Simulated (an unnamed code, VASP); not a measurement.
# Cross-check of SnS2 between VASP and the unnamed code, part 2 of 3

Wanted: the spread between two codes on one cell, functional and k mesh. The cell is taken from a series of runs on this material, whose earlier steps may have relaxed, scaled, displaced or heated it; both programs get it as it stands.

VASP 6.6.1 and the unnamed code.

So far: Starting point; VASP: zone-centre phonons, PBE, pair 1.

**3. The unnamed code: zone-centre phonons, PBE, pair 1**

Level of this step: the unnamed code beside VASP: Kohn-Sham DFT, plane waves, PBE (unnamed code).

The unnamed code runs on its PAW soft_1 files.

The same cell, functional and mesh now go to the unnamed code, which takes its cutoff from its data sets.

input.yaml

```yaml
crystal:
  lattice:
    - [3.7954177182, 0.0, 0.0]
    - [-1.8977088591, 3.1304077733, 0.0]
    - [0.0, 0.0, 30.0]
  atoms:
    - { symbol: Sn, position: [0.3329823152, 0.6659646305, 0.3333333333] }
    - { symbol: S, position: [0.6668421757, 0.3336843515, 0.3869894012] }
    - { symbol: S, position: [0.6668421757, 0.3336843515, 0.2796772654] }
  periodic: [true, true, false]
kpoints:
  mp_grid: { grid: [9, 9, 1] }
hamiltonian:
  xc: pbe
  pseudopotentials: { kind: paw, paw: { folder: soft_1 } }
scf:
  occupations: { method: fixed }
output:
  eigenvalues: true
phonons:
  method: dfpt
```

Command:

```sh
dft run input.yaml --threads 4 --pin off --max-ram 16384MiB --backend cpu --events-out ev --progress --plain --runs-dir out
```

Numbers of over 12 decimals in the logs are rounded to 6 here.

What it wrote:

```text
zone centre: on kpoints.mp_grid the ground state, and the responses unless they are solved on pairs of k-points, stand on 25 of the mesh's 81 k-points, reduced under 2 symmetry operations, with k and −k counted as one. Each operation leaves every solved displacement unchanged or reverses it
Engine: dft, aarch64-unknown-linux-gnu
Pseudopotentials: kind: paw
Pseudopotential: Sn, paw, valence charge 14, recommended cutoff 420 eV (normal), soft_1/Sn.paw
Pseudopotential: S, paw, valence charge 6, recommended cutoff 420 eV (normal), soft_1/S.paw
Functional definition: PBE
  parameter kappa = 0.804
  parameter beta = 0.066725
  exchange = pbe_x(kappa = kappa, mu = beta*pi^2/3)
  correlation = pbe_c(beta = beta)
Crystal: 3 atoms, lattice volume = 356.436 Å³
Basis set: ecut = 420 eV, 6953 PW (Γ), exchange–correlation on 54×54×432 points (8 copies of the dense FFT grid, shifted against one another)
Bands: 17, of which v1, the nominal top of the filled ones, is band 13 counted from 1 (12 counted from 0)
Symmetry: 4 space group operations
k-points: 25 of 81 (irreducible under 2 space group operations, time reversal used)
Non-local potential: Sn, projectors of the file, l = 0: 2, l = 1: 2, l = 2: 2, l = 3: 1
Non-local potential: S, projectors of the file, l = 0: 2, l = 1: 2, l = 2: 1
PAW form: soft (Blöchl's): semilocal exchange-correlation on the pseudo side does not see the compensation charge
PAW one-centre angular grid: Sn, 590 points (default); XC on 64 Gauss nodes
PAW one-centre angular grid: S, 110 points (default); XC on 64 Gauss nodes
Initial density: superposition of atomic densities (neutral atoms: chi_scale 0, normalization atom)
Initial wavefunctions: pseudopotential atomic-orbital guess
Functional: x = pbe(κ = 0.804, μ = 0.219515), c = pbe(β = 0.066725)
SCF iter   1: F=—  HF=-7829.295536 eV  |F-HF|=—  |Δ(HF+E_count)|=         —  Δρ=1.81e-2  dr2=2.37e0  ethr=3.10e-3  ⟨swp⟩=7.5  Hψ=2545  notcnv=0  defer=48
preconditioner: auto → none  [insulator: Δε(μ)=1.126 eV  Ē_g=14.898 eV  n_scr=16 (ndim 8)  ℏωp=10.0 eV  f_vac=0.759  ε∞_Penn≈1.5]
SCF iter   2: F=—  HF=-7828.842935 eV  |F-HF|=—  |Δ(HF+E_count)|=   4.53e-1  Δρ=1.01e-2  dr2=8.97e-1  ethr=3.10e-3  ⟨swp⟩=5.1  Hψ=1555  notcnv=0  defer=46
SCF iter   3: F=—  HF=-7828.632957 eV  |F-HF|=—  |Δ(HF+E_count)|=   2.10e-1  Δρ=4.63e-3  dr2=6.89e-2  ethr=3.10e-3  ⟨swp⟩=3.8  Hψ=891  notcnv=0  defer=49
SCF iter   4: F=—  HF=-7828.630252 eV  |F-HF|=—  |Δ(HF+E_count)|=   2.70e-3  Δρ=1.64e-3  dr2=6.66e-3  ethr=2.65e-4  ⟨swp⟩=3.8  Hψ=966  notcnv=0  defer=50
SCF iter   5: F=—  HF=-7828.630078 eV  |F-HF|=—  |Δ(HF+E_count)|=   1.74e-4  Δρ=3.27e-4  dr2=2.90e-4  ethr=2.56e-5  ⟨swp⟩=4.4  Hψ=955  notcnv=0  defer=50
SCF iter   6: F=—  HF=-7828.630112 eV  |F-HF|=—  |Δ(HF+E_count)|=   3.36e-5  Δρ=5.74e-5  dr2=7.23e-6  ethr=1.12e-6  ⟨swp⟩=2.8  Hψ=892  notcnv=0  defer=50
SCF iter   7: F=—  HF=-7828.630116 eV  |F-HF|=—  |Δ(HF+E_count)|=   4.16e-6  Δρ=1.33e-5  dr2=3.90e-7  ethr=2.78e-8  ⟨swp⟩=3.3  Hψ=982  notcnv=0  defer=50
SCF iter   8: F=—  HF=-7828.630164 eV  |F-HF|=—  |Δ(HF+E_count)|=   4.76e-5  Δρ=1.76e-6  dr2=2.25e-8  ethr=1.50e-9  ⟨swp⟩=3.9  Hψ=975  notcnv=0  defer=50
SCF iter   9: F=—  HF=-7828.630164 eV  |F-HF|=—  |Δ(HF+E_count)|=   5.93e-9  Δρ=4.03e-7  dr2=9.95e-10  ethr=8.66e-11  ⟨swp⟩=3.5  Hψ=943  notcnv=0  defer=50
SCF iter  10: F=-7828.630164 eV  HF=-7828.630164 eV  |F-HF|=7.28e-12  |Δ(HF+E_count)|=  1.39e-10  Δρ=1.02e-7  dr2=2.72e-11  ethr=1.00e-12  ⟨swp⟩=21.9  Hψ=5447  notcnv=0
SCF 1 converged in 10 iterations: F = -7828.630164 eV  dr2 = 2.72e-11
  greatest PAW one-centre occupation: 0.993 electrons in one spin orbital (limit 2), on the Sn atom at site 0 (counted from 0), in its partial waves of l = 2
DFPT response loops at Γ: preconditioner auto → none (the input reference at scf.mixing.eps_inf says where Resta's filter doesn't serve); β = 0.50; Broyden in place of MSR1
SCF converged after 10 iterations
Free energy (F): -7828.630164 eV
Harris-Foulkes:  -7828.630164 eV  (|F-HF|=7.28e-12)
Internal energy: -7828.630164 eV  (E = F + TS)
E sigma→0 (E₀):  -7828.630164 eV
Fermi energy:    -6.501448 eV
--- Per-component energies (eV) ---
  E_band       = -461.938340
  E_kinetic    = 375.301686
  E_local      = -32779.715040  (includes V_loc(G=0)·N_el)
  E_nonlocal   = 213.943442
  E_hartree    = 16157.914011
  E_xc         = -300.501708
  E_vxc        = -241.555592  (∫ρ·V_xc dr)
  E_paw        = -5588.469893  (= ΣΔE_a)
  E_vpaw       = -345.741105  (= ΣTr[D̂ρ^β])
  E_aug_tail   = 0.000296  (compensation charges beyond the density's cutoff)
  E_ewald      = 14092.897043
  E_smearing   = -0.000000  (= −TS)
  E_closure    = 0.000000  (closes the sum)
  Σ components = -7828.630164   (vs F -7828.630164, Δ=0.00e0)
--- Band table (eV; the first three rows and the last of 25) ---
  k-point 0: bands = [... 9 lower, -7.4939, -7.2936, -6.6857, -6.5014, -5.7354, -2.2717, -1.9884, -1.4590]
  k-point 1: bands = [... 9 lower, -7.7292, -7.6948, -7.0022, -6.7738, -5.1793, -2.0502, -1.7357, -1.7233]
  k-point 2: bands = [... 9 lower, -8.4146, -8.2330, -7.1763, -6.9817, -5.0437, -2.7342, -1.3043, -1.1940]
  k-point 24: bands = [... 9 lower, -9.6323, -9.5115, -7.7731, -6.7897, -4.7796, -2.8323, -0.8816, -0.2751]
--- Phonons (Γ-DFPT): 6 representative perturbations + reference, on 25 of 81 k-points (Σ response iterations 25) ---
  k mesh reduced under 2 symmetry operations, with k and −k counted as one. Each operation leaves every solved displacement unchanged or reverses it
  ASR residual: 6.274e-5 → 0.000e0 eV/Å²; symmetrization residual: 6.527e-6 eV/Å²
  ASR residual per site (eV/Å²): 6.27e-5 4.36e-5 4.36e-5
  Γ frequencies (cm⁻¹): -147.63 -123.71 0.00 0.00 0.00 160.26 179.05 315.27 344.10
  non-analytic LO–TO correction: not included (Born effective charges unavailable; polar crystals: no LO–TO splitting at Γ)
```

The job ended after 37 s (4 threads of Arm Neoverse V1, shared host; peak memory 1 GiB).

**4. Differences**

Known differences besides the potentials themselves: fixed occupations in the unnamed code, narrow Gaussian smearing in VASP; the unnamed code cuts the interaction across the vacuum, VASP repeats the sheet with a dipole correction (LDIPOL); the cutoff is 420 eV in the unnamed code and 500 eV in VASP. Total energies have different zeros and are not compared.

Both answers:

```
                              quantity  unnamed  VASP  difference
frequency 3 of the sorted lists (cm⁻¹)     0.0  -55.5       +55.5
```

That frequency is where the two lists differ most. Here are all the zone-centre modes by rising frequency (cm⁻¹; imaginary ones negative). Three are rigid translations and should lie at zero:

```
program                                                          modes
 unnamed     -147.6, -123.7, 0.0, 0.0, 0.0, 160.3, 179.1, 315.3, 344.1
   VASP  -149.7, -125.4, -55.5, -0.5, -0.2, 159.4, 178.2, 333.9, 343.9
```

Not compared: the zone-centre modes one by one (VASP has an acoustic mode far from zero). Where the cell holds vacuum, a pressure given here is an average over it and none of the material.

**5. The unnamed code: zone-centre phonons, PBE, pair 2**

Second derivatives magnify differences that forces hide, and they need a tight electronic threshold.

The cell is taken from a series of runs on this material, whose earlier steps may have relaxed, scaled, displaced or heated it; both programs get it as it stands.

input.yaml, the sections that differ from step 3:

```yaml
crystal:
  lattice:
    - [3.6146835412, 0.0, 0.0]
    - [-1.8073417706, 3.2869281618, 0.0]
    - [0.0, 0.0, 30.0]
  atoms:
    - { symbol: Sn, position: [0.3331175148, 0.6662350295, 0.3333333333] }
    - { symbol: S, position: [0.666774576, 0.3335491519, 0.3869919511] }
    - { symbol: S, position: [0.666774576, 0.3335491519, 0.2796747155] }
  periodic: [true, true, false]
# kpoints, hamiltonian, scf, output, phonons: as in step 3
```

What it wrote:

```text
[...]
Crystal: 3 atoms, lattice volume = 356.436 Å³
Basis set: ecut = 420 eV, 6953 PW (Γ), exchange–correlation on 54×54×432 points (8 copies of the dense FFT grid, shifted against one another)
Bands: 17, of which v1, the nominal top of the filled ones, is band 13 counted from 1 (12 counted from 0)
Symmetry: 4 space group operations
k-points: 25 of 81 (irreducible under 2 space group operations, time reversal used)
[...]
k-point 2: bands = [... 9 lower, -8.5479, -7.8305, -7.2077, -6.6864, -4.7901, -2.8549, -1.0327, -0.8648]
  k-point 24: bands = [... 9 lower, -9.6443, -9.5351, -7.7054, -6.7454, -4.9754, -2.9203, -1.4980, -0.6866]
[...]
ASR residual: 7.872e-5 → 0.000e0 eV/Å²; symmetrization residual: 6.816e-6 eV/Å²
  ASR residual per site (eV/Å²): 7.87e-5 7.23e-5 7.23e-5
  Γ frequencies (cm⁻¹): -147.43 -123.62 0.00 0.00 0.00 160.06 179.39 315.36 344.10
[...]
[key lines of the parts left out:]
SCF converged after 10 iterations
Free energy (F): -7828.628715 eV
Fermi energy:    -6.483830 eV
```

Wall time 36 s (4 threads of Arm Neoverse V1, shared host); peak memory 1 GiB.

**6. VASP: zone-centre phonons, PBE, pair 2**

The same cell, functional and mesh now go to VASP, with its own data sets.

INCAR

```
SYSTEM = SnS2
PREC = Accurate
ENCUT = 500
EDIFF = 1E-08
NELM = 120
ISMEAR = 0
SIGMA = 0.01
LREAL = .FALSE.
ALGO = Normal
GGA = PE
NBANDS = 19
LORBIT = 11
LWAVE = .FALSE.
LCHARG = .FALSE.
ISIF = 2
LDIPOL = .TRUE.
IDIPOL = 3
DIPOL = 0.5 0.5 0.333
LVHAR = .TRUE.
IBRION = 8
LASPH = .TRUE.
GGA_COMPAT = .FALSE.
EFERMI = MIDGAP
NELMDL = -8
KPAR = 2
```

POSCAR

```
SnS2
1.0
    3.6146835412      0.0000000000      0.0000000000
   -1.8073417706      3.2869281618      0.0000000000
    0.0000000000      0.0000000000     30.0000000000
Sn S
1 2
Direct
    0.3331175148      0.6662350295      0.3333333333
    0.6667745760      0.3335491519      0.3869919511
    0.6667745760      0.3335491519      0.2796747155
```

KPOINTS

```
Automatic mesh
0
Gamma
9 9 1
0 0 0
```

Potentials, in the order of the species: Sn_d and S (PBE family, release 64).

Command:

```sh
mpirun -np 2 vasp_std
```

What it wrote:

```text
[... set-up lines as in an earlier step ...]
 entering main loop
       N       E                     dE             d eps       ncg     rms          rms(c)
DAV:   1     0.181116900081E+03    0.18112E+03   -0.10388E+04  1150   0.100E+03
DAV:   2     0.112403156007E+02   -0.16988E+03   -0.16621E+03  1279   0.221E+02
DAV:   3    -0.121440292367E+02   -0.23384E+02   -0.23256E+02  1180   0.916E+01
DAV:   4    -0.129262673172E+02   -0.78224E+00   -0.78092E+00  1353   0.204E+01
[...]
DAV:  26    -0.122829292752E+02   -0.19322E-07    0.48087E-11   981   0.580E-05    0.680E-05
DAV:  27    -0.122829292972E+02   -0.21964E-07    0.12412E-10   922   0.473E-05    0.153E-05
DAV:  28    -0.122829293029E+02   -0.57439E-08    0.27191E-10   816   0.306E-05
   1 F= -.12282929E+02 E0= -.12282929E+02  d E =0.000000E+00
 Linear response reoptimize wavefunctions to high precision
DAV:   1    -0.122829293093E+02   -0.63274E-08    0.27806E-10   967   0.243E-05
DAV:   2    -0.122829293092E+02    0.29104E-10    0.28569E-10   704   0.103E-05
 Linear response DOF=           6
 Linear response progress:
[...]
RMM:  12    -0.101899683648E+00   -0.40190E-07    0.48588E-07  2063   0.301E-05    0.584E-06
RMM:  13    -0.101899711376E+00   -0.27727E-07    0.45054E-08  2069   0.147E-05    0.290E-06
RMM:  14    -0.101899716566E+00   -0.51898E-08    0.21107E-08  1870   0.168E-05    0.274E-06
 first order change of Fermi-energy  -0.89645E-01
 force on displaced ion       2 direction 2 :   0.000   0.328   0.354
 Linear response progress:
  Degree of freedom:   6/  6
       N       E                     dE             d eps       ncg     rms          rms(c)
RMM:   1    -0.162870677573E+00   -0.16287E+00   -0.10453E-01  2276   0.207E+00
RMM:   2    -0.133937361149E+00    0.28933E-01   -0.14089E-02  1958   0.624E-01    0.253E-01
RMM:   3    -0.132147280763E+00    0.17901E-02   -0.61889E-03  1774   0.281E-01    0.163E-01
RMM:   4    -0.131350633320E+00    0.79665E-03   -0.82188E-04  1805   0.130E-01    0.552E-02
[...]
RMM:  22    -0.131849387427E+00   -0.51410E-07    0.36977E-09  1799   0.487E-06    0.424E-07
RMM:  23    -0.131849424906E+00   -0.37479E-07    0.12970E-08  1766   0.456E-06    0.190E-07
RMM:  24    -0.131849426801E+00   -0.18955E-08    0.44183E-09  1390   0.343E-06    0.107E-07
 first order change of Fermi-energy   0.38283E+00
 force on displaced ion       2 direction 3 :  -0.000   0.333 -12.157
 Linear response finished
```

OUTCAR, selected parts (step 6):

```text
  Total       -0.6665794     -2.9188035     -0.0511266      0.0000000      0.0000000      0.0000000
  in kB       -2.9962684    -13.1199959     -0.2298135      0.0000000      0.0000000      0.0000000
  external PRESSURE =      -5.4486926 kB  Pullay stress =       0.0000000 kB

 POSITION                                       TOTAL-FORCE (eV/Angst)
 -----------------------------------------------------------------------------------
      0.00000      2.18987     10.00000         0.000000     -0.002137      0.000000
      1.80734      1.09635     11.60976         0.000000      0.001068     -0.007856
      1.80734      1.09635      8.39024         0.000000      0.001068      0.007856
 -----------------------------------------------------------------------------------
    total drift:                               -0.000001      0.000515      0.000019

[... 1 part as in an earlier step ...]

[... 1 further part left out ...]
```

**7. Side by side**

The two programs side by side:

```
                              quantity  unnamed  VASP  difference
frequency 3 of the sorted lists (cm⁻¹)     0.0  -55.5       +55.5
```

That frequency is where the two lists differ most. Here are all the zone-centre modes by rising frequency (cm⁻¹; imaginary ones negative). Three are rigid translations and should lie at zero:

```
program                                                          modes
 unnamed     -147.4, -123.6, 0.0, 0.0, 0.0, 160.1, 179.4, 315.4, 344.1
   VASP  -149.0, -125.5, -55.5, -0.4, -0.2, 158.9, 178.1, 334.0, 343.9
```

Not compared: the zone-centre modes one by one (VASP has an acoustic mode far from zero). Where the cell holds vacuum, a pressure given here is an average over it and none of the material.

**Going back: the dipole correction in a response run**

The input of VASP's phonon run in step 6 combines linear response (IBRION = 8) with the dipole correction (LDIPOL). VASP doesn't warn of that, but in this version the combination can spoil the modes that move atoms along the normal. The modes show it: a free slab can be moved in any direction at no cost, so three of them must be zero, yet only two lie within 10 cm⁻¹ of zero.

The rerun leaves the dipole correction out. Changes to INCAR:

```diff
-LDIPOL = .TRUE.
-IDIPOL = 3
-DIPOL = 0.5 0.5 0.333
-LVHAR = .TRUE.
-KPAR = 2
+KPAR = 8
```

KPAR shares the k points among the ranks. Before and after:

| run | LDIPOL |
| --- | --- |
| first run | on |
| rerun | off |
| finite displacements | on |

The modes in cm⁻¹, with imaginary ones negative and each column sorted, so that a row need not be the same vibration throughout:

| no. | first run | rerun | finite displacements | unnamed code, unchanged |
| --- | --- | --- | --- | --- |
| 1 | -149.0 | -149.0 | -149.1 | -147.4 |
| 2 | -125.5 | -125.5 | -125.6 | -123.6 |
| 3 | -55.5 | -0.4 | -0.2 | 0.0 |
| 4 | -0.4 | -0.2 | -0.1 | 0.0 |
| 5 | -0.2 | -0.2 | -0.1 | 0.0 |
| 6 | 158.9 | 158.9 | 159.0 | 160.1 |
| 7 | 178.1 | 178.1 | 178.2 | 179.4 |
| 8 | 334.0 | 315.3 | 316.0 | 315.4 |
| 9 | 343.9 | 343.8 | 343.8 | 344.1 |

Finite displacements (IBRION = 6) are an independent check, and do work with the dipole correction. Row by row, the rerun and that check differ by at most 0.8 cm⁻¹. Differences are taken before rounding. The first run was on 2 MPI ranks of Intel Xeon Platinum 8375C at 2.90GHz (Ice Lake), shared host. The new runs used another build of VASP 6.6.1, on 8 MPI ranks of AMD EPYC (Zen 4) in a virtual machine, shared host.

Other runs of this study shared this setting, and were rerun too (modes are numbered from the lowest):

| run | quantity | first | rerun |
| --- | --- | --- | --- |
| PBE phonon run, first cell vector 3.795 Å | mode 3 (cm⁻¹) | -55.5 | -0.5 |
|  | mode 8 (cm⁻¹) | 333.9 | 315.1 |

Row by row, the first run and the rerun differ most at no. 3 (-55.5 against -0.4 cm⁻¹) and no. 8 (334.0 against 315.3 cm⁻¹). Row by row, the rerun and the unnamed code differ by at most 1.9 cm⁻¹. The new values replace the first ones. The other numbers above are still those of the first settings.

(Continued in part 3 of 3.)

[Lines on the potential files, build, host, timing and source positions are cut from VASP's logs without a mark.]

[Logs are printed without paths, hosts, clocks, repeated set-up lines and the standing remarks that a program may print on its own settings, such as how far it seeks lower states.]

[Hosts, paths, dates, database ids (printed as entryN), source tags and the programs' standing remarks are cut or masked in the printed files.]

[VASP runs that did not converge can be left out without a line of their own.]
